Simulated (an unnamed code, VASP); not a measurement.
GaSb4: VASP beside the unnamed code

```
Ga Sb
1.0
     4.48613    0.00000    0.00000
     0.00000    4.48613    0.00000
     0.00000    0.00000    7.34432
Ga Sb
1 4
Direct
  0.50000 0.50000 0.00000
  0.00000 0.50000 0.70447
  0.50000 0.00000 0.70447
  0.00000 0.50000 0.29553
  0.50000 0.00000 0.29553
```

Alike in both runs: task relaxation of cell and atoms; functional PBE; k mesh 4 × 4 × 4; occupations gaussian, width 0.1 eV; no spin polarisation.

```csv
,VASP,unnamed code
version,VASP 6.6.1,unnamed code
potentials or method,"VASP PAW PBE potentials, release 64 (Ga_d, Sb), cutoff 600 eV","scalar-relativistic, plane waves, PAW"
valence electrons in the cell,33,73
```

VASP gave:

| Property | Result |
| --- | --- |
| gap on the k mesh at the Fermi level, each at its own relaxed structure (eV) | none |
| relaxed volume (Å³/atom) | 29.65 |
| relaxed length of the cell vector where the two differ most in proportion (Å) | 7.296 |

Which values does the unnamed code return?

gap on the k mesh at the Fermi level, each at its own relaxed structure (eV): none; relaxed volume (Å³/atom): 29.56; relaxed length of the cell vector where the two differ most in proportion (Å): 7.344.

A gap of «none» marks a metal or a gap that the smearing closes. VASP's potentials hold 33 valence electrons a cell and the unnamed code's 73, so a difference there can come from the potentials and not from the codes.

Spin-orbit coupling is off throughout. Noted on VASP's run: too few bands were computed for a metal, which may touch its energy and stress.

How long it took:

- unnamed code: 29 s of wall time on 1 thread of an Intel Xeon at 2.5 GHz (Skylake/Cascade Lake), started by `dft run input.yaml --threads 1 --pin off --max-ram 2560MiB --backend cpu --events-out ev --progress --plain --runs-dir out`.

Each run was timed once on a host shared with other jobs, which can slow it. The unnamed code's time covers its whole relaxation, of 2 steps. The unnamed code was a development build.

Refining the calculation:

The output of the VASP run above holds a warning:

```
Your highest band is occupied at some k-points! Unless you are
performing a calculation for an insulator or semiconductor, without
unoccupied bands, you have included TOO FEW BANDS!! Please increase
the parameter NBANDS in file INCAR to ensure that the highest band
is unoccupied at all k-points. It is always recommended to include
a few unoccupied bands to accelerate the convergence of
molecular-dynamics runs (even for insulators or semiconductors),
since the presence of unoccupied bands improves wavefunction
prediction and helps to suppress 'band-crossings'.
```

With 20 bands the highest one wasn't always empty. A run without an empty band can't tell whether further states should be occupied, and if they should, its results are off.

So the calculation was run again with this line in the INCAR, all else as before:

```
NBANDS = 28
```

The warning no longer appears.

|  | first run | second run |
| --- | --- | --- |
| relaxed volume per atom (Å³) | 29.65 | 29.60 |
| relaxed length of the third cell vector (Å) | 7.296 | 7.321 |

Here the values hardly move, which could only be known by checking.

Both runs used VASP 6.6.1, the later one in a build with local bug fixes.
